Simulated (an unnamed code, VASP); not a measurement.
# Cross-check of GaN between VASP and the unnamed code

Aim: how closely do two programs agree when they are given the same cell, functional and k mesh? The cell is taken from a series of VASP runs on this material, whose earlier steps may have relaxed, scaled or displaced it; both programs get it as it stands. Valence electrons are named where the data sets of a main pair hold unlike numbers.

Program: the unnamed code. Level of theory: plane waves, with VASP 6.6.1 beside it; LDA and LDA, spin-orbit coupling. Results are calculated unless marked as measured.

## 1. The starting structure

It takes space group Fm-3m (No. 225, cubic). Conventional cell: a = 4.270 Å, b = 4.270 Å, c = 4.270 Å, α = 90.00°, β = 90.00°, γ = 90.00°. Ga has 6 N at 2.14 Å nearest. Nearest to N lie 6 Ga at 2.14 Å. Farther neighbours and most contacts between anions are not listed.

## 2. The unnamed code: single point, LDA

The unnamed code runs on its default PAW (the set named soft_2) files.

With cell and atoms fixed, the geometry can't cause a difference; cores, projectors, grids and the points listed under the comparison can.

input.yaml reads:

```yaml
crystal:
  lattice:
    - [0.0, 2.135235, 2.135235]
    - [2.135235, 0.0, 2.135235]
    - [2.135235, 2.135235, 0.0]
  atoms:
    - { symbol: Ga, position: [0.0, 0.0, 0.0] }
    - { symbol: "N", position: [0.5, 0.5, 0.5] }
hamiltonian:
  xc: lda
  pseudopotentials: { kind: paw }
kpoints:
  mp_grid: { grid: [12, 12, 12] }
scf:
  occupations: { method: gaussian, width: 0.02 }
  n_extra_bands: 4
output:
  forces: true
  stress: true
  eigenvalues: true
  write_density: true
  write_potential: true
  elf: true
  volumetric_format: npy
```

The run is started by

```sh
> dft run input.yaml --threads 2 --pin off --max-ram 4608MiB --backend cpu --events-out ev --progress --plain --runs-dir out
```

Numbers of over 12 decimals in the logs are rounded to 6 here.

What it wrote:

```text
scf.n_extra_bands = 4 over 9 filled bands (N_el = 18.0): the run solves 13 bands
Engine: dft, aarch64-unknown-linux-gnu
Pseudopotentials: kind: paw
Pseudopotential: Ga, paw, valence charge 13, recommended cutoff 420 eV (normal), Ga.paw
Pseudopotential: N, paw, valence charge 5, recommended cutoff 420 eV (normal), N.paw
Functional definition: SPW92
  exchange = slater_x
  correlation = pw_c
Crystal: 2 atoms, lattice volume = 19.470 Å³
Basis set: ecut = 420 eV, 339 PW (Γ)
Bands: 13, of which v1, the nominal top of the filled ones, is band 9 counted from 1 (8 counted from 0)
Symmetry: 48 space group operations
Space group: Fm-3m (ITA 225), of the structure as read, at distance tolerance 2.7e-5 Å
k-points: 72 of 1728
Non-local potential: Ga, projectors of the file, l = 0: 2, l = 1: 2, l = 2: 3, l = 3: 1
Non-local potential: N, projectors of the file, l = 0: 2, l = 1: 2, l = 2: 1
PAW form: soft (Blöchl's): semilocal exchange-correlation on the pseudo side does not see the compensation charge
PAW frozen core: Ga, regenerated for the run's functional, and the local potential with it (the file was generated under x = pbe(κ = 0.804, μ = 0.219515), c = pbe(β = 0.066725))
PAW frozen core: N, regenerated for the run's functional, and the local potential with it (the file was generated under x = pbe(κ = 0.804, μ = 0.219515), c = pbe(β = 0.066725))
PAW one-centre angular grid: Ga, 590 points (default); XC on 64 Gauss nodes
PAW one-centre angular grid: N, 110 points (default); XC on 64 Gauss nodes
Initial density: superposition of atomic densities (neutral atoms: chi_scale 0, normalization atom), corrected by the library's trained network
Initial wavefunctions: pseudopotential atomic-orbital guess
Functional: x = slater, c = lda
SCF iter   1: F=—  HF=-4081.169107 eV  |F-HF|=—  |Δ(HF+E_count)|=         —  Δρ=1.34e-2  dr2=3.39e-2  ethr=1.77e-3  ⟨swp⟩=4.7  Hψ=4848  notcnv=0
preconditioner: auto → none  [insulator: Δε(μ)=0.022 eV  Ē_g=18.976 eV  σ=0.020 eV  W_gap=0.50  n_scr=8 (ndim 8)  ℏωp=35.7 eV  f_vac=0.000  D(μ)=0.27/eV (n_scr^D=0)  ε∞_Penn≈4.5]
SCF iter   2: F=—  HF=-4081.161351 eV  |F-HF|=—  |Δ(HF+E_count)|=   7.76e-3  Δρ=6.24e-3  dr2=8.50e-3  ethr=1.88e-4  ⟨swp⟩=2.0  Hψ=1781  notcnv=0
SCF iter   3: F=—  HF=-4081.159231 eV  |F-HF|=—  |Δ(HF+E_count)|=   2.12e-3  Δρ=2.31e-3  dr2=3.89e-4  ethr=4.72e-5  ⟨swp⟩=2.8  Hψ=1799  notcnv=0
SCF iter   4: F=—  HF=-4081.158838 eV  |F-HF|=—  |Δ(HF+E_count)|=   3.92e-4  Δρ=4.55e-4  dr2=1.28e-5  ethr=2.16e-6  ⟨swp⟩=2.0  Hψ=1767  notcnv=0
SCF iter   5: F=—  HF=-4081.158838 eV  |F-HF|=—  |Δ(HF+E_count)|=   1.01e-7  Δρ=3.17e-5  dr2=2.05e-7  ethr=7.09e-8  ⟨swp⟩=2.0  Hψ=1588  notcnv=0
SCF iter   6: F=-4081.158838 eV  HF=-4081.158838 eV  |F-HF|=1.28e-10  |Δ(HF+E_count)|=   6.72e-8  Δρ=2.43e-6  dr2=4.42e-10  ethr=5.56e-10  ⟨swp⟩=7.4  Hψ=5138  notcnv=0
SCF 1 converged in 6 iterations: F = -4081.158838 eV  dr2 = 4.42e-10
  greatest PAW one-centre occupation: 0.997 electrons in one spin orbital (limit 2), on the Ga atom at site 0 (counted from 0), in its partial waves of l = 2
SCF converged after 6 iterations
Free energy (F): -4081.158838 eV
Harris-Foulkes:  -4081.158838 eV  (|F-HF|=1.28e-10)
Internal energy: -4081.158838 eV  (E = F + TS)
E sigma→0 (E₀):  -4081.158838 eV
Fermi energy:    12.388730 eV
--- Per-component energies (eV) ---
  E_band       = 31.439506
  E_kinetic    = 246.410793
  E_local      = -1696.207645  (includes V_loc(G=0)·N_el)
  E_nonlocal   = 479.827919
  E_hartree    = 790.922655
  E_xc         = -127.211743
  E_vxc        = -133.553799  (∫ρ·V_xc dr)
  E_paw        = -2038.272279  (= ΣΔE_a)
  E_vpaw       = -446.883371  (= ΣTr[D̂ρ^β])
  E_aug_tail   = -0.000182  (compensation charges beyond the density's cutoff)
  E_ewald      = -1738.436881
  E_core_change = 1.808524  (= ΣΔE_core)
  E_smearing   = -0.000000  (= −TS)
  E_closure    = -0.000000  (closes the sum)
  Σ components = -4081.158838   (vs F -4081.158838, Δ=0.00e0)
--- Forces (eV/Å), atoms counted from 1 ---
  atom   1  Ga    -0.00000000     0.00000000     0.00000000
  atom   2  N      0.00000000    -0.00000000    -0.00000000
  max |Σ_I F_I| component: 8.87e-30 eV/Å
--- Stress (GPa, compression-positive) ---
      -13.669253       0.000000       0.000000
       -0.000000     -13.669253       0.000000
       -0.000000      -0.000000     -13.669253
  P = ⅓ Tr σ = -13.6693 GPa (-136.693 kbar)
--- Band table (eV; the first three rows and the last of 72) ---
  k-point 0: bands = [... 5 lower, -1.7803, 11.7897, 11.7897, 11.7897, 14.2077, 26.6715, 26.6715, 26.6715]
  k-point 1: bands = [... 5 lower, -1.7889, 10.8871, 11.8021, 11.8021, 14.9578, 24.6793, 25.9615, 25.9615]
  k-point 2: bands = [... 5 lower, -1.7897, 9.2723, 11.8450, 11.8450, 16.0815, 22.7670, 24.5454, 24.5454]
  k-point 71: bands = [... 5 lower, 1.1321, 7.0740, 7.0740, 7.6238, 17.0045, 21.7266, 22.3098, 22.3098]
```

The job ended after 1.9 s (2 threads of Arm Neoverse N1, shared host; peak memory 0.27 GiB).

The run ends at a pressure of -13.67 GPa.

## 3. VASP: single point, LDA

The same cell, functional (in two slightly different forms), mesh and smearing now go to VASP, with its own data sets.

Lines of VASP's logs that name or quote its potential files are left out.

INCAR reads:

```
SYSTEM = GaN
PREC = Accurate
ENCUT = 520
EDIFF = 1E-08
NELM = 100
ISMEAR = 0
SIGMA = 0.02
LREAL = .FALSE.
ALGO = Normal
GGA = CA
NBANDS = 15
LORBIT = 11
LWAVE = .FALSE.
LCHARG = .FALSE.
KPAR = 4
```

POSCAR reads:

```
GaN
1.0
    0.0000000000      2.1352350000      2.1352350000
    2.1352350000      0.0000000000      2.1352350000
    2.1352350000      2.1352350000      0.0000000000
Ga N
1 1
Direct
    0.0000000000      0.0000000000      0.0000000000
    0.5000000000      0.5000000000      0.5000000000
```

KPOINTS reads:

```
Automatic mesh
0
Gamma
12 12 12
0 0 0
```

KPOINTS_OPT reads:

```
points round the band edges
26
Reciprocal
  0.1793478300   0.1793478300   0.3586956500 1
  0.5000000000   0.5000000000   0.0000000000 1
  0.1793478300   0.1766291644   0.3559769844 1
  0.1793478300   0.1820664956   0.3614143156 1
  0.1766291644   0.1793478300   0.3559769844 1
  0.1820664956   0.1793478300   0.3614143156 1
  0.1766291644   0.1766291644   0.3586956500 1
  0.1820664956   0.1820664956   0.3586956500 1
  0.1793478300   0.1691528339   0.3485006539 1
  0.1793478300   0.1895428261   0.3688906461 1
  0.1691528339   0.1793478300   0.3485006539 1
  0.1895428261   0.1793478300   0.3688906461 1
  0.1691528339   0.1691528339   0.3586956500 1
  0.1895428261   0.1895428261   0.3586956500 1
  0.5000000000   0.4972813344  -0.0027186656 1
  0.5000000000   0.5027186656   0.0027186656 1
  0.4972813344   0.5000000000  -0.0027186656 1
  0.5027186656   0.5000000000   0.0027186656 1
  0.4972813344   0.4972813344   0.0000000000 1
  0.5027186656   0.5027186656   0.0000000000 1
  0.5000000000   0.4898050039  -0.0101949961 1
  0.5000000000   0.5101949961   0.0101949961 1
  0.4898050039   0.5000000000  -0.0101949961 1
  0.5101949961   0.5000000000   0.0101949961 1
  0.4898050039   0.4898050039   0.0000000000 1
  0.5101949961   0.5101949961   0.0000000000 1
```

PAW data sets: Ga_d and N (LDA family, release 64).

The run is started by

```sh
> mpirun -np 4 vasp_std
```

What it wrote:

```text
[banner, memory and clock lines left out]
running    4 mpi-ranks, on    1 nodes
 distrk:  each k-point on    1 cores,    4 groups
 distr:  one band on    1 cores,    1 groups

 POSCAR found type information on POSCAR GaN
 POSCAR found :  2 types and       2 ions
 LDA part: xc-table for (Slater(with rela. corr.)+CA(PZ))
 , standard interpolation
 POSCAR, INCAR and KPOINTS ok, starting setup
 FFT: planning ... GRIDC
 FFT: planning ... GRID_SOFT
 FFT: planning ... GRID
 WAVECAR not read
 entering main loop
       N       E                     dE             d eps       ncg     rms          rms(c)
DAV:   1     0.743196602844E+02    0.74320E+02   -0.93579E+03  2448   0.222E+03
DAV:   2    -0.997291195155E+01   -0.84293E+02   -0.78297E+02  2468   0.328E+02
DAV:   3    -0.147655349455E+02   -0.47926E+01   -0.47715E+01  2356   0.663E+01
DAV:   4    -0.148099630742E+02   -0.44428E-01   -0.44415E-01  2739   0.666E+00
DAV:   5    -0.148104601822E+02   -0.49711E-03   -0.49710E-03  2525   0.666E-01    0.704E+00
DAV:   6    -0.130976723951E+02    0.17128E+01   -0.47100E+00  3032   0.420E+01    0.242E+00
DAV:   7    -0.130646600777E+02    0.33012E-01   -0.18361E-01  2461   0.531E+00    0.147E+00
DAV:   8    -0.130403274421E+02    0.24333E-01   -0.49459E-02  2521   0.225E+00    0.522E-01
DAV:   9    -0.130387049769E+02    0.16225E-02   -0.60777E-03  2700   0.146E+00    0.136E-01
DAV:  10    -0.130386515246E+02    0.53452E-04   -0.55102E-04  2539   0.239E-01    0.582E-02
DAV:  11    -0.130386453714E+02    0.61532E-05   -0.24309E-05  2655   0.530E-02    0.479E-03
DAV:  12    -0.130386455379E+02   -0.16647E-06   -0.14118E-06  2602   0.174E-02    0.410E-03
DAV:  13    -0.130386454332E+02    0.10464E-06   -0.23008E-07  2603   0.368E-03    0.951E-04
DAV:  14    -0.130386454334E+02   -0.13961E-09   -0.69014E-09  1579   0.730E-04
   1 F= -.13038645E+02 E0= -.13038645E+02  d E =-.280834E-14
 Start KPOINTS_OPT (optional k-point list driver)
k-point batch [1-26\26]
       N       E                     dE             ncg
DAV:   1     0.207214785351E+04   -0.16415E+05      868
DAV:   2    -0.191495772242E+03   -0.22636E+04      927
DAV:   3    -0.312396585945E+03   -0.12090E+03      927
DAV:   4    -0.313402956567E+03   -0.10064E+01     1004
DAV:   5    -0.313413012873E+03   -0.10056E-01     1018
DAV:   6    -0.313413296750E+03   -0.28388E-03     1046
DAV:   7    -0.313413304909E+03   -0.81591E-05     1081
DAV:   8    -0.313413305264E+03   -0.35487E-06      951
DAV:   9    -0.313413305278E+03   -0.14004E-07      835
DAV:  10    -0.313413305280E+03   -0.11568E-08      670
```

From OUTCAR (step 3):

```text
ion  position               nearest neighbor table
   1  0.000  0.000  0.000-   2 2.14   2 2.14   2 2.14   2 2.14   2 2.14   2 2.14
   2  0.500  0.500  0.500-   1 2.14   1 2.14   1 2.14   1 2.14   1 2.14   1 2.14

  LATTYP: Found a face centered cubic cell.
 ALAT       =     4.2704700000

 Subroutine GETGRP returns: Found 48 space group operations
 (whereof 48 operations were pure point group operations)

The static configuration has the point symmetry O_h .

 Found     72 irreducible k-points:

   k-points           NKPTS =     72   k-points in BZ     NKDIM =     72   number of bands    NBANDS=     15

   dimension x,y,z NGX =    24 NGY =   24 NGZ =   24
   dimension x,y,z NGXF=    48 NGYF=   48 NGZF=   48

   ENCUT  =  520.0 eV  38.22 Ry    6.18 a.u.   5.61  5.61  5.61*2*pi/ulx,y,z

   NELECT =      18.0000    total number of electrons

 k-points in reciprocal lattice and weights: Automatic mesh
   0.00000000  0.00000000  0.00000000       0.001
   0.08333333  0.00000000  0.00000000       0.005
   0.16666667  0.00000000  0.00000000       0.005
   0.25000000  0.00000000  0.00000000       0.005
   0.33333333  0.00000000  0.00000000       0.005
   0.41666667  0.00000000  0.00000000       0.005
   0.50000000  0.00000000  0.00000000       0.002
   0.08333333  0.08333333  0.00000000       0.003
   0.16666667  0.08333333  0.00000000       0.014
[...]
-0.33333333  0.50000000  0.16666667       0.007
  -0.25000000  0.50000000  0.25000000       0.003

 average (electrostatic) potential at core
       1 -63.2801       2 -59.9019

 E-fermi :   7.3972

 k-point     1 :       0.0000    0.0000    0.0000
  band No.  band energies     occupation
    ...
      5      -6.7242      2.00000
      6      -6.7242      2.00000
      7       6.7975      2.00000
      8       6.7975      2.00000
      9       6.7975      2.00000
     10       9.2446      0.00000
     11      21.7662      0.00000
     12      21.7662      0.00000
     13      21.7662      0.00000
     14      22.3818      0.00000
    ...

 k-point     2 :       0.0833    0.0000    0.0000
  band No.  band energies     occupation
    ...
      5      -6.7327      2.00000
      6      -6.7327      2.00000
      7       5.9012      2.00000
      8       6.8114      2.00000
      9       6.8114      2.00000
     10       9.9898      0.00000
     11      19.7132      0.00000
     12      21.0058      0.00000
     13      21.0058      0.00000
     14      22.5463      0.00000
    ...

 k-point     3 :       0.1667    0.0000    0.0000
  band No.  band energies     occupation
    ...
      5      -6.7331      2.00000
      6      -6.7331      2.00000
      7       4.2879      2.00000
      8       6.8544      2.00000
      9       6.8544      2.00000
     10      11.1096      0.00000
     11      17.7830      0.00000
     12      19.5690      0.00000
     13      19.5690      0.00000
     14      22.3622      0.00000
    ...

  Total       -1.5276417     -1.5276417     -1.5276417      0.0000000      0.0000000     -0.0000000
  in kB     -125.7086180   -125.7086180   -125.7086180      0.0000000      0.0000000     -0.0000000
  external PRESSURE =    -125.7086180 kB  Pullay stress =       0.0000000 kB

  energy-cutoff  :      520.00
  volume of cell :       19.47
      direct lattice vectors                 reciprocal lattice vectors
     0.000000000  2.135235000  2.135235000    -0.234166263  0.234166263  0.234166263
     2.135235000  0.000000000  2.135235000     0.234166263 -0.234166263  0.234166263
     2.135235000  2.135235000  0.000000000     0.234166263  0.234166263 -0.234166263

 POSITION                                       TOTAL-FORCE (eV/Angst)
 -----------------------------------------------------------------------------------
      0.00000      0.00000      0.00000        -0.000000     -0.000000      0.000000
      2.13524      2.13524      2.13524         0.000000      0.000000     -0.000000
 -----------------------------------------------------------------------------------
    total drift:                                0.000000     -0.000000     -0.000000

  FREE ENERGIE OF THE ION-ELECTRON SYSTEM (eV)
  ---------------------------------------------------
  free  energy   TOTEN  =       -13.0386454334 eV

  energy  without entropy=      -13.0386454334  energy(sigma->0) =      -13.03864543

 total charge
# of ion       s       p       d       tot
------------------------------------------
    1        0.728   0.722  10.175  11.625
    2        1.229   2.432   0.000   3.661
--------------------------------------------------
tot          1.957   3.154  10.175  15.286

[... 3 further parts left out ...]
```

The gap is read at the computed k points alone, so it is an upper bound if they miss the band edges.

## 4. Side by side

Known differences besides the potentials themselves: the two LDA forms differ slightly; the cutoff is 420 eV in the unnamed code and 520 eV in VASP; VASP's log shows a relativistic correction to its local exchange, the unnamed code's none. Total energies have different zeros and are not compared.

Compared:

```csv
quantity,unnamed code,VASP,difference
pressure (GPa),-13.67,-12.57,-1.10
pressure without the unnamed code's Pulay correction (GPa),-14.41,-12.57,-1.84
gap as sampled (VASP's with further points off the mesh) (eV),0.196,0.212,-0.016
```

The unnamed code's pressure holds a Pulay correction of 0.74 GPa; VASP's holds none.

## 5. Other set-ups

Further runs change the set-up of one program: the unnamed code's method, potentials or start, or VASP's data sets, cutoff or form of LDA. The table gives the unnamed code less VASP for each quantity, since a change that brings one quantity closer may part another.

```csv
run,pressure (GPa),gap as sampled (VASP's with further points off the mesh) (eV),pressure without the unnamed code's Pulay correction (GPa)
as above,-1.1,-0.016,-1.8
cores kept as stored,-0.94,-0.016,-1.7
The unnamed code's all-electron LAPW method,-0.92,-0.023,
The unnamed code's larger PAW set (cutoff 1300 eV),-0.92,-0.023,
norm-conserving potentials (cutoff 1143 eV),-1.3,-0.0092,
```

Wall times of the further runs, in the table's order: the unnamed code 1.4 s, the unnamed code 13 s, the unnamed code 7.9 s and the unnamed code 4.8 s, on 2 threads of Arm Neoverse N1, shared host.

## Going back: two gaps read on unlike k points

This part doesn't show the input or log of the main run discussed here.

Besides its 12×12×12 mesh, VASP's effective-mass run of GaN at LDA with spin-orbit coupling with MAGMOM = 0 0 0 0 0 0 was given 26 more k points in KPOINTS_OPT, and its gap of 0.212 eV was read over all of them. It found its valence top at (0.175, 0.175, 0.35), off the mesh. The unnamed code's gap is read on the mesh alone, so a comparison of the two mixes the programs' difference with one of sampling.

Below, "first run" is VASP's effective-mass run of GaN at LDA with spin-orbit coupling with MAGMOM = 0 0 0 0 0 0, whose input and log are not printed here. The rerun leaves KPOINTS_OPT out, so that both programs see the same points.

Started by `mpirun -np 4 vasp_ncl`, the last run ends with:

```text
DAV:  18    -0.130436299159E+02    0.39962E-07   -0.17896E-08  4736   0.508E-03    0.355E-03
DAV:  19    -0.130436298766E+02    0.39294E-07   -0.48260E-08  5790   0.862E-03    0.119E-03
DAV:  20    -0.130436298735E+02    0.30254E-08   -0.13318E-08  3866   0.205E-03
   1 F= -.13043630E+02 E0= -.13043630E+02  d E =-.258189E-14  mag=    -0.0000     0.0000     0.0000
```

The runs side by side:

| run | k mesh | extra k points | gap (eV) |
| --- | --- | --- | --- |
| first run | 12×12×12 | 26 | 0.212 |
| the same again | 12×12×12 | 26 | 0.212 |
| rerun | 12×12×12 | 0 | 0.216 |

The first run was on 4 MPI ranks of Intel Xeon Platinum 8488C (Sapphire Rapids), shared host. The later ones used another build of VASP 6.6.1, on AMD EPYC (Zen 3 and Zen 5) in virtual machines on shared hosts, so their times compare only roughly.

The following had the same fault, and got the rerun's setting too:

| run | quantity | first | rerun |
| --- | --- | --- | --- |
| LDA effective-mass run (step 3) | gap (eV) | 0.212 | 0.216 |

On the mesh alone VASP's gap is 0.216 eV. The first run's 0.212 eV is the better estimate of the gap itself, since it saw more of the zone, but only the rerun's can be set beside the unnamed code's (differences are the unnamed code less VASP):

| gap (eV) | unnamed code | VASP, first | VASP, rerun | difference, first | difference, rerun |
| --- | --- | --- | --- | --- | --- |
| LDA with spin-orbit coupling effective-mass run (log not printed here), the unnamed code on PAW | 0.197 | 0.212 | 0.216 | -0.015 | -0.019 |
| LDA effective-mass run (step 3), the unnamed code on PAW | 0.196 | 0.212 | 0.216 | -0.016 | -0.020 |

For these pairs, the last column replaces the difference in the gap given above, and any verdict drawn from it. Differences of the unnamed code's other runs from the same VASP gap shift by the same amount.

[end of part 1 of 2]

[Lines on the potential files, build, host, timing and source positions are cut from VASP's logs without a mark.]

[Logs are printed without paths, hosts, clocks, repeated set-up lines and the standing remarks that a program may print on its own settings, such as how far it seeks lower states.]

[Hosts, paths, dates, database ids (printed as entryN), source tags and the programs' standing remarks are cut or masked in the printed files.]

[VASP runs that did not converge can be left out without a line of their own.]
